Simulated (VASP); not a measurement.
# SrCo2As2: cell size and functional, part 2 of 3

Which functional gives which lattice for SrCo2As2? The starting structure is a computed structure from the Materials Project. The first relaxation on each setting starts from this cell expanded by 3 % in volume.

VASP 6.6.1.

Results so far: PBEsol 17.48 Å³ an atom.

### Step 4. Relaxation with PBE

Level of this step: PBE, spin-polarised from a ferromagnetic start; plane waves and PAW (Sr_sv, As, Co) (VASP).

PBE, the usual starting point, adds the gradient of the density. This run starts from the cell of an earlier relaxation, which isn't shown; the restart sets up the plane waves anew.

INCAR

```
SYSTEM = SrCo2As2
PREC = Accurate
ENCUT = 450
EDIFF = 1E-06
NELM = 100
ISMEAR = 1
SIGMA = 0.15
LREAL = .FALSE.
ALGO = Normal
GGA = PE
NBANDS = 30
ISPIN = 2
MAGMOM = 0 0 0 2 2
LASPH = .TRUE.
LMAXMIX = 4
LORBIT = 11
LWAVE = .FALSE.
LCHARG = .FALSE.
KPAR = 8
IBRION = 2
NSW = 50
ISIF = 3
EDIFFG = -0.006
```

POSCAR

```
SrCo2As2
1.0
   -3.9794468228      0.0000000000      0.0000000000
    0.0000000000      3.9794468228      0.0000000000
    1.9897234113     -1.9897234113     -5.7979226511
Sr As Co
1 2 2
Direct
    0.0000000000      0.0000000000      0.0000000000
    0.3544179260      0.3544179260      0.7088358519
    0.6455820740      0.6455820740      0.2911641481
    0.2500000000      0.7500000000      0.5000000000
    0.7500000000      0.2500000000      0.5000000000
```

KPOINTS

```
Automatic mesh
0
Gamma
8 8 8
0 0 0
```

Potentials, in the order of the species: Sr_sv, As and Co (PBE family, release 64).

Run with:

```sh
> mpirun -np 8 vasp_std
```

The program printed:

```text
[banner, memory and clock lines left out]
running    8 mpi-ranks, on    1 nodes
[...]
[... a notice as in an earlier step ...]

 LDA part: xc-table for (Slater+PW92), standard interpolation
 POSCAR, INCAR and KPOINTS ok, starting setup
[...]
entering main loop
       N       E                     dE             d eps       ncg     rms          rms(c)
DAV:   1     0.255388042443E+03    0.25539E+03   -0.15171E+04  7080   0.117E+03
DAV:   2    -0.106433730757E+02   -0.26603E+03   -0.25225E+03  7266   0.287E+02
DAV:   3    -0.296360304882E+02   -0.18993E+02   -0.18433E+02  8688   0.862E+01
DAV:   4    -0.303725520124E+02   -0.73652E+00   -0.73103E+00 11620   0.149E+01
[...]
DAV:  15    -0.281079759201E+02   -0.40340E-05   -0.23868E-05 10384   0.340E-02    0.233E-02
DAV:  16    -0.281079781128E+02   -0.21927E-05   -0.69688E-06  8932   0.207E-02    0.684E-03
DAV:  17    -0.281079784690E+02   -0.35616E-06   -0.92779E-07  4754   0.629E-03
   1 F= -.28107978E+02 E0= -.28108538E+02  d E =-.281080E+02  mag=     1.0947
[... from here on, the cycles between the ionic steps are left out ...]
   2 F= -.28107974E+02 E0= -.28108531E+02  d E =0.412777E-05  mag=     1.0967
   3 F= -.28107990E+02 E0= -.28108550E+02  d E =-.114450E-04  mag=     1.0957
   4 F= -.28107986E+02 E0= -.28108546E+02  d E =-.718723E-05  mag=     1.0952
[...]
reached required accuracy - stopping structural energy minimisation
```

The job ended after 47 s (8 MPI ranks of Intel Xeon 6975P-C (Granite Rapids), shared host; peak memory 3.2 GiB).

OUTCAR, selected parts (step 4):

```text
  Total       -0.0178960     -0.0178960     -0.0158346     -0.0000000      0.0000000     -0.0000000
  in kB       -0.3122012     -0.3122012     -0.2762408     -0.0000000      0.0000000     -0.0000000
  external PRESSURE =      -0.3002144 kB  Pullay stress =       0.0000000 kB

 POSITION                                       TOTAL-FORCE (eV/Angst)
 -----------------------------------------------------------------------------------
     -0.00000      0.00000     -0.00000         0.000000      0.000000      0.000000
     -0.00000      0.00000     -4.11015         0.000000     -0.000000      0.003003
     -1.98989      1.98989     -1.68832        -0.000000      0.000000     -0.003003
     -0.00000      1.98989     -2.89923         0.000000      0.000000     -0.000000
     -1.98989      0.00000     -2.89923        -0.000000     -0.000000      0.000000
 -----------------------------------------------------------------------------------
    total drift:                               -0.000000     -0.000000     -0.000000

  FREE ENERGIE OF THE ION-ELECTRON SYSTEM (eV)
  ---------------------------------------------------
  free  energy   TOTEN  =       -28.1079856562 eV

  energy  without entropy=      -28.1096663777  energy(sigma->0) =      -28.10854590

 magnetization (x)
# of ion       s       p       d       tot
------------------------------------------
    1        0.001   0.002   0.009   0.011
    2        0.001   0.000  -0.002  -0.000
    3        0.001   0.000  -0.002  -0.000
    4        0.009  -0.001   0.525   0.533
    5        0.009  -0.001   0.525   0.533
--------------------------------------------------
tot          0.021   0.001   1.054   1.076

[... 2 parts as in an earlier step ...]

[... 2 further parts left out ...]
[key lines of the parts left out:]
E-fermi :   6.2507
```

With PBE the relaxed cell holds 18.368 Å³ an atom, +1.21 % against the starting cell, with a = 3.980 Å and c = 11.597 Å. That is +5.10 % from PBEsol.

### Step 5. Relaxation with PBEsol + D3(BJ)

D3 with Becke-Johnson damping keeps a finite attraction at short range. This run starts from the cell of an earlier relaxation, which isn't shown; the restart sets up the plane waves anew.

Changes to INCAR since step 4:

```diff
@@ -9,3 +9,4 @@
 ALGO = Normal
-GGA = PE
+GGA = PS
+IVDW = 12
 NBANDS = 30
```

POSCAR

```
SrCo2As2
1.0
   -3.8853677333      0.0000000000      0.0000000000
    0.0000000000      3.8853677333      0.0000000000
    1.9426838666     -1.9426838666     -5.5129570243
Sr As Co
1 2 2
Direct
    0.0000000000      0.0000000000      0.0000000000
    0.3591317420      0.3591317420      0.7182634841
    0.6408682580      0.6408682580      0.2817365159
    0.2500000000      0.7500000000      0.5000000000
    0.7500000000      0.2500000000      0.5000000000
```

KPOINTS is that of step 4.

Run with:

```sh
> mpirun -np 8 vasp_std
```

The program printed:

```text
[banner, memory and clock lines left out]
running    8 mpi-ranks, on    1 nodes
[...]
[... a notice as in an earlier step ...]

 [... a notice as in an earlier step ...]

 LDA part: xc-table for (Slater+PW92), standard interpolation
 POSCAR, INCAR and KPOINTS ok, starting setup
[...]
entering main loop
       N       E                     dE             d eps       ncg     rms          rms(c)
DAV:   1     0.255565979284E+03    0.25557E+03   -0.15321E+04  7080   0.120E+03
DAV:   2    -0.137551885339E+02   -0.26932E+03   -0.25547E+03  7248   0.292E+02
DAV:   3    -0.327716900127E+02   -0.19017E+02   -0.18417E+02  8532   0.873E+01
DAV:   4    -0.335014242340E+02   -0.72973E+00   -0.72394E+00 11438   0.150E+01
[...]
DAV:  14    -0.307180017569E+02   -0.50068E-04   -0.10234E-04 10130   0.867E-02    0.449E-02
DAV:  15    -0.307180105445E+02   -0.87876E-05   -0.29215E-05 10150   0.372E-02    0.189E-02
DAV:  16    -0.307180100575E+02    0.48698E-06   -0.40150E-06  9076   0.131E-02
[...]
[... from here on, the cycles between the ionic steps are left out ...]
   2 F= -.32838581E+02 E0= -.32839138E+02  d E =0.244665E-05  mag=     0.9181
   5 F= -.32838553E+02 E0= -.32839116E+02  d E =0.305324E-04  mag=     0.9174
   9 F= -.32838602E+02 E0= -.32839160E+02  d E =-.235012E-04  mag=     0.9189
  13 F= -.32838599E+02 E0= -.32839155E+02  d E =-.200831E-04  mag=     0.9190
  17 F= -.32838536E+02 E0= -.32839086E+02  d E =0.640021E-04  mag=     0.9210
  21 F= -.32838488E+02 E0= -.32839050E+02  d E =0.744098E-04  mag=     0.9168
  25 F= -.32838474E+02 E0= -.32839040E+02  d E =0.883287E-04  mag=     0.9167
  29 F= -.32838590E+02 E0= -.32839150E+02  d E =-.116064E-03  mag=     0.9182
  33 F= -.32838589E+02 E0= -.32839150E+02  d E =-.115325E-03  mag=     0.9181
  37 F= -.32838590E+02 E0= -.32839151E+02  d E =-.496351E-06  mag=     0.9192
  41 F= -.32838584E+02 E0= -.32839142E+02  d E =0.569653E-05  mag=     0.9198
  45 F= -.32838588E+02 E0= -.32839146E+02  d E =-.401256E-05  mag=     0.9191
  49 F= -.32838587E+02 E0= -.32839146E+02  d E =-.293875E-05  mag=     0.9190
  50 F= -.32838599E+02 E0= -.32839157E+02  d E =-.113758E-04  mag=     0.9193
[...]
trial-energy change:   -0.000011  1 .order   -0.000017   -0.000017   -0.000016
 step:   0.5161(harm=  3.2963)  dis= 0.00034  next Energy=   -32.838805 (dE=-0.218E-03)
```

Wall time 6.2 min (8 MPI ranks); peak memory 3.3 GiB.

Parts of OUTCAR (step 5):

```text
 Edisp (eV)   -2.12392

 Edisp (eV)   -2.12342

  Total       0.06642     0.06642     0.05533     0.00000    -0.00000     0.00000
  in kB       1.28037     1.28037     1.06648     0.00000    -0.00000     0.00000
  external pressure =        1.21 kB  Pullay stress =        0.00 kB

 POSITION                                       TOTAL-FORCE (eV/Angst)
 -----------------------------------------------------------------------------------
     -0.00000      0.00000     -0.00000        -0.000000      0.000000      0.000000
      0.00000     -0.00000     -3.95638        -0.000000      0.000000     -0.009655
     -1.94230      1.94230     -1.55151         0.000000     -0.000000      0.009655
     -0.00000      1.94230     -2.75395         0.000000      0.000000      0.000000
     -1.94230      0.00000     -2.75395         0.000000     -0.000000      0.000000
 -----------------------------------------------------------------------------------
    total drift:                               -0.000000      0.000000     -0.000000

  FREE ENERGIE OF THE ION-ELECTRON SYSTEM (eV)
  ---------------------------------------------------
  free  energy   TOTEN  =       -32.8385986025 eV

  energy  without entropy=      -32.8402750093  energy(sigma->0) =      -32.83915740

 magnetization (x)
# of ion       s       p       d       tot
------------------------------------------
    1        0.000   0.002   0.007   0.008
    2        0.001   0.000  -0.002  -0.001
    3        0.001   0.000  -0.002  -0.001
    4        0.008  -0.001   0.445   0.451
    5        0.008  -0.001   0.445   0.451
--------------------------------------------------
tot          0.018  -0.001   0.892   0.909

[... 1 part as in an earlier step ...]

[... 2 further parts left out ...]
[key lines of the parts left out:]
E-fermi :   7.0139
```

The relaxation used up its 50 ionic steps (NSW) before forces and stress met EDIFFG.

### Step 6. Relaxation with r2SCAN

r2SCAN adds the kinetic-energy density, costs more than a GGA and is run with LASPH. This run starts from the cell of an earlier relaxation, which isn't shown; the restart sets up the plane waves anew.

Changes to INCAR since step 5:

```diff
@@ -9,4 +9,4 @@
 ALGO = Normal
-GGA = PS
-IVDW = 12
+METAGGA = R2SCAN
+LASPH = .TRUE.
 NBANDS = 30
@@ -14,3 +14,2 @@
 MAGMOM = 0 0 0 2 2
-LASPH = .TRUE.
 LMAXMIX = 4
```

POSCAR

```
SrCo2As2
1.0
   -3.9863760963      0.0000000000      0.0000000000
    0.0000000000      3.9863760963      0.0000000000
    1.9931880481     -1.9931880481     -5.7009785698
Sr As Co
1 2 2
Direct
    0.0000000000      0.0000000000      0.0000000000
    0.3516954137      0.3516954137      0.7033908274
    0.6483045863      0.6483045863      0.2966091726
    0.2500000000      0.7500000000      0.5000000000
    0.7500000000      0.2500000000      0.5000000000
```

KPOINTS is that of step 5.

Run with:

```sh
> mpirun -np 8 vasp_std
```

The program printed:

```text
[banner, memory and clock lines left out]
running    8 mpi-ranks, on    1 nodes
[...]
[... a notice as in an earlier step ...]

 [... a notice as in an earlier step ...]

 LDA part: xc-table for (None), standard interpolation
 POSCAR, INCAR and KPOINTS ok, starting setup
[...]
entering main loop
       N       E                     dE             d eps       ncg     rms          rms(c)
DAV:   1     0.212990392488E+03    0.21299E+03   -0.15665E+04  7080   0.121E+03
DAV:   2    -0.634221782506E+02   -0.27641E+03   -0.26205E+03  7284   0.295E+02
DAV:   3    -0.837792210804E+02   -0.20357E+02   -0.19698E+02  8654   0.914E+01
DAV:   4    -0.846680466804E+02   -0.88883E+00   -0.87695E+00 12146   0.161E+01
[...]
DAV:  16    -0.741131597679E+02   -0.32303E-05   -0.23098E-05  9762   0.308E-02    0.193E-02
DAV:  17    -0.741131613573E+02   -0.15894E-05   -0.21065E-06  7472   0.102E-02    0.901E-03
DAV:  18    -0.741131619235E+02   -0.56617E-06   -0.13314E-06  4256   0.133E-02
   1 F= -.74113162E+02 E0= -.74113652E+02  d E =-.741132E+02  mag=     1.4146
[...]
reached required accuracy - stopping structural energy minimisation
```

The job ended after 67 s (8 MPI ranks; peak memory 3.2 GiB).

From OUTCAR (step 6):

```text
  Total       -0.0002981     -0.0002981      0.0031170      0.0000000     -0.0000000      0.0000000
  in kB       -0.0052714     -0.0052714      0.0551240      0.0000000     -0.0000000      0.0000000
  external PRESSURE =       0.0148604 kB  Pullay stress =       0.0000000 kB

 POSITION                                       TOTAL-FORCE (eV/Angst)
 -----------------------------------------------------------------------------------
      0.00000      0.00000      0.00000         0.000000     -0.000000      0.000000
     -0.00000      0.00000     -4.01002         0.000000     -0.000000      0.001096
     -1.99319      1.99319     -1.69096        -0.000000      0.000000     -0.001096
     -0.00000      1.99319     -2.85049         0.000000      0.000000      0.000000
     -1.99319      0.00000     -2.85049        -0.000000     -0.000000      0.000000
 -----------------------------------------------------------------------------------
    total drift:                               -0.000000      0.000000     -0.000000

  FREE ENERGIE OF THE ION-ELECTRON SYSTEM (eV)
  ---------------------------------------------------
  free  energy   TOTEN  =       -74.1131619235 eV

  energy  without entropy=      -74.1146330220  energy(sigma->0) =      -74.11365229

 magnetization (x)
# of ion       s       p       d       tot
------------------------------------------
    1       -0.000   0.001   0.003   0.003
    2        0.005   0.002  -0.006   0.001
    3        0.005   0.002  -0.006   0.001
    4        0.013  -0.004   0.723   0.733
    5        0.013  -0.004   0.723   0.733
--------------------------------------------------
tot          0.035  -0.003   1.437   1.470

[... 2 parts as in an earlier step ...]

[... 2 further parts left out ...]
[key lines of the parts left out:]
E-fermi :   6.3102
```

With r2SCAN the relaxed cell holds 18.119 Å³ an atom, -0.17 % against the starting cell, with a = 3.986 Å and c = 11.402 Å. That is +3.68 % from PBEsol.

### Step 7. Relaxation with r2SCAN + rVV10

rVV10 adds a nonlocal correlation energy for dispersion. This run starts from the cell of an earlier relaxation, which isn't shown; the restart sets up the plane waves anew.

Changes to INCAR since step 6:

```diff
@@ -10,2 +10,6 @@
 METAGGA = R2SCAN
+LUSE_VDW = .TRUE.
+IVDW_NL = 2
+BPARAM = 11.95
+CPARAM = 0.0093
 LASPH = .TRUE.
```

POSCAR

```
SrCo2As2
1.0
   -3.9781884826      0.0000000000      0.0000000000
    0.0000000000      3.9781884826      0.0000000000
    1.9890942413     -1.9890942413     -5.6504063643
Sr As Co
1 2 2
Direct
    0.0000000000      0.0000000000      0.0000000000
    0.3527398012      0.3527398012      0.7054796023
    0.6472601988      0.6472601988      0.2945203977
    0.2500000000      0.7500000000      0.5000000000
    0.7500000000      0.2500000000      0.5000000000
```

KPOINTS is that of step 6.

Run with:

```sh
> mpirun -np 8 vasp_std
```

The program printed:

```text
[banner, memory and clock lines left out]
running    8 mpi-ranks, on    1 nodes
[...]
[... a notice as in an earlier step ...]

|                                                                             |
|               ----> ADVICE to this user running VASP <----                  |
|                                                                             |
|     You have switched on vdW-DFT.                                           |
|     This routine was written and supplied by Jiri Klimes. We recommend      |
|     that you carefully read and cite the following publications:            |
|       J. Klimes, D.R. Bowler, A. Michelides                                 |
|          J. Phys.: Cond Matt. 22 022201 (2010)                              |
|       J. Klimes, D.R. Bowler, A. Michelides                                 |
|          Phys. Rev. B. 83, 195131 (2011)                                    |
|     and references therein.                                                 |
[...]
DAV:   5    -0.732508983369E+02    0.66703E-06   -0.34165E-06  8988   0.198E-02
Total rVV10 correction in eV:      0.8565494    45.0327954
Total rVV10 correction in eV:      0.8565494    45.0327954
Total rVV10 correction in eV:      0.8565494    45.0327954
Total rVV10 correction in eV:      0.8565494    45.0327954
Total rVV10 correction in eV:      0.8565494    45.0327954
Total rVV10 correction in eV:      0.8565494    45.0327954
Total rVV10 correction in eV:      0.8565494    45.0327954
Total rVV10 correction in eV:      0.8565494    45.0327954
Total rVV10 correction in eV:      0.8565697    45.0327954
Total rVV10 correction in eV:      0.8565697    45.0327954
Total rVV10 correction in eV:      0.8565697    45.0327954
Total rVV10 correction in eV:      0.8565697    45.0327954
Total rVV10 correction in eV:      0.8565697    45.0327954
Total rVV10 correction in eV:      0.8565697    45.0327954
Total rVV10 correction in eV:      0.8565697    45.0327954
Total rVV10 correction in eV:      0.8565697    45.0327954
   2 F= -.73250898E+02 E0= -.73251495E+02  d E =-.655336E-05  mag=     1.4187
 trial-energy change:   -0.000007  1 .order   -0.000010   -0.000013   -0.000008
 step:   2.4968(harm=  2.4968)  dis= 0.00077  next Energy=   -73.250908 (dE=-0.163E-04)
 reached required accuracy - stopping structural energy minimisation
```

Elapsed: 2.4 min, on 8 MPI ranks; peak memory 4.4 GiB.

Parts of OUTCAR (step 7):

```text
  Total       -0.0186152     -0.0186152     -0.0186164     -0.0000000     -0.0000000      0.0000000
  in kB       -0.3336877     -0.3336877     -0.3337079     -0.0000000     -0.0000000      0.0000000
  external PRESSURE =      -0.3336944 kB  Pullay stress =       0.0000000 kB

 POSITION                                       TOTAL-FORCE (eV/Angst)
 -----------------------------------------------------------------------------------
     -0.00000      0.00000      0.00000        -0.000000      0.000000      0.000000
     -0.00000      0.00000     -3.98560        -0.000000      0.000000     -0.001966
     -1.98869      1.98869     -1.66433         0.000000     -0.000000      0.001966
      0.00000      1.98869     -2.82496        -0.000000     -0.000000      0.000000
     -1.98869      0.00000     -2.82496         0.000000      0.000000      0.000000
 -----------------------------------------------------------------------------------
    total drift:                               -0.000000      0.000000     -0.000000

  FREE ENERGIE OF THE ION-ELECTRON SYSTEM (eV)
  ---------------------------------------------------
  free  energy   TOTEN  =       -73.2508983369 eV

  energy  without entropy=      -73.2526873510  energy(sigma->0) =      -73.25149467

 magnetization (x)
# of ion       s       p       d       tot
------------------------------------------
    1       -0.000   0.001   0.003   0.004
    2        0.005   0.002  -0.006   0.001
    3        0.005   0.002  -0.006   0.001
    4        0.013  -0.004   0.723   0.733
    5        0.013  -0.004   0.723   0.733
--------------------------------------------------
tot          0.035  -0.002   1.438   1.471

[... 2 parts as in an earlier step ...]

[... 2 further parts left out ...]
[key lines of the parts left out:]
E-fermi :   6.4009
```

With r2SCAN + rVV10 the relaxed cell holds 17.876 Å³ an atom, -1.50 % against the starting cell, with a = 3.977 Å and c = 11.300 Å. That is +2.29 % from PBEsol.

### Finishing the relaxation

The cell relaxation in step 5 stopped after 50 ionic steps without meeting its force threshold of 0.006 eV/Å, because NSW = 50 allowed no more. The sign is a missing line: its log doesn't end with «reached required accuracy». So its last structure isn't yet a minimum, and its CONTCAR becomes the POSCAR of a further run.

The first run and the new tries:

| run | outcome | wall time |
| --- | --- | --- |
| first run | not converged after 50 ionic steps | 6.2 min |
| a restart from CONTCAR | converged after 24 ionic steps | 10 min |

The first run was on 8 MPI ranks of Intel Xeon 6975P-C (Granite Rapids), shared host. The rerun used another build of VASP 6.6.1, on 8 MPI ranks of AMD EPYC (Zen 4) in a virtual machine, shared host. The input that worked differs from the first in these lines:

```diff
-NSW = 50
+NSW = 200
```

Started by `mpirun -np 8 vasp_std`, it ends with:

```text
DAV:   2    -0.307147510021E+02   -0.28896E-07   -0.54200E-07  3540   0.102E-02
  24 F= -.32838543E+02 E0= -.32839105E+02  d E =-.490134E-06  mag=     0.9191
 curvature:  -0.01 expect dE=-0.302E-07 dE for cont linesearch -0.309E-08
 trial: gam= 0.04528 g(F)=  0.302E-05 g(S)=  0.147E-05 ort = 0.727E-05 (trialstep = 0.324E-02)
 search vector abs. value=  0.539E-05
 reached required accuracy - stopping structural energy minimisation
```

Among its results: energy -32.8391 eV; no gap; volume 16.620 Å³/atom; lattice constant a 3.885 Å; lattice constant c 11.012 Å; moment of the cell 0.919 μB. The further steps changed the free energy by +0.1 meV for the cell. Part of that is the new plane-wave basis of the restart. The atoms that started with a large moment end with +0.45 and +0.45 μB.

(Continued in part 3 of 3.)

[Lines on the potential files, build, host, timing and source positions are cut from VASP's logs without a mark.]

[Logs are printed without paths, hosts, clocks, repeated set-up lines and the standing remarks that a program may print on its own settings, such as how far it seeks lower states.]

[Hosts, paths, dates, database ids (printed as entryN), source tags and the programs' standing remarks are cut or masked in the printed files.]
